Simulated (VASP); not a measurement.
HfZrSe3:

```xyz
5
Lattice="4.6138 0.0000 0.0000 0.0000 4.6138 0.0000 0.0000 0.0000 4.6138" Properties=species:S:1:pos:R:3 pbc="T T T"
Zr    2.3069    2.3069    2.3069
Hf    0.0000    0.0000    0.0000
Se    2.3069    2.3069    0.0000
Se    0.0000    2.3069    2.3069
Se    2.3069    0.0000    2.3069
```

The cell was built by a generator and needn't be a form met in nature.

| Item | Value |
| --- | --- |
| Program | VASP 6.6.1 |
| Task | relaxation of cell and atoms |
| Functional | PBE |
| Potentials or basis | VASP PAW PBE potentials, release 64 (Zr_sv, Hf_pv, Se) |
| Cutoff | 520 eV |
| k mesh | 3 × 3 × 3 |
| Occupations | gaussian, width 0.15 eV |
| Spin | no spin polarisation |

At the start: pressure 41.1 GPa; volume 19.64 Å³/atom.

**Question.** How do energy, volume and symmetry change on relaxing?

**Answer.** Over 4 steps the energy falls by 682.9 meV/atom and the volume is 26.75 Å³/atom (+36.2 %); space group Pm-3m (No. 221, to 0.05 Å).

The path:
```tsv
step	energy change (eV)	largest force (eV/Å)	pressure (GPa)	volume (Å³)
1	0.0000	0.0000	41.08	98.21
2	-0.8080	0.0000	-10.85	188.59
3	-3.4071	0.0000	-1.14	135.24
4	-3.4144	0.0000	-0.45	133.73
```

Final structure:
```
CELL_PARAMETERS angstrom
5.11379 0.00000 0.00000
0.00000 5.11379 0.00000
0.00000 0.00000 5.11379
ATOMIC_POSITIONS crystal
Zr 0.50000 0.50000 0.50000
Hf 0.00000 0.00000 0.00000
Se 0.50000 0.50000 0.00000
Se 0.00000 0.50000 0.50000
Se 0.50000 0.00000 0.50000
```

Caveat: the k mesh is coarse (spacing up to 0.45 Å⁻¹), so the values aren't converged; the volume moved by over 15 % at a fixed basis, so the end points are rough.

The PBE cell relaxation behind this (5 atoms in its input) needed 30 s (wall time) on 2 MPI ranks of Intel Xeon Platinum 8488C (Sapphire Rapids). Launch command: `mpirun -np 2 vasp_std > vasp.out`. The host was shared with other jobs, which can slow a run.

Refining the calculation:

The output of the VASP run above holds a warning:

```
Your highest band is occupied at some k-points! Unless you are
performing a calculation for an insulator or semiconductor, without
unoccupied bands, you have included TOO FEW BANDS!! Please increase
the parameter NBANDS in file INCAR to ensure that the highest band
is unoccupied at all k-points. It is always recommended to include
a few unoccupied bands to accelerate the convergence of
molecular-dynamics runs (even for insulators or semiconductors),
since the presence of unoccupied bands improves wavefunction
prediction and helps to suppress 'band-crossings'.
```

With 24 bands the highest one wasn't always empty. A run without an empty band can't tell whether further states should be occupied, and if they should, its results are off.

The run was repeated with this line in the INCAR, all else as before:

```
NBANDS = 34
```

The warning no longer appears.

|  | first run | second run |
| --- | --- | --- |
| energy per atom, σ → 0 (eV) | -5.9197 | -5.9257 |
| relaxed volume per atom (Å³) | 26.75 | 26.69 |
| relaxed length of the first cell vector (Å) | 5.114 | 5.110 |

With the change the energy per atom falls by 0.0060 eV. As far as this setting goes, the second run's values are the better ones. But the second run ends far from its input cell, whose plane waves it kept, so it should be relaxed again from there. The other settings and the input cell are as before, and weren't tested.

Both runs used VASP 6.6.1, the later one in a build with local bug fixes that don't change this comparison. The second took 47 s on one core of an Intel Xeon Platinum 8375C, on a shared host.
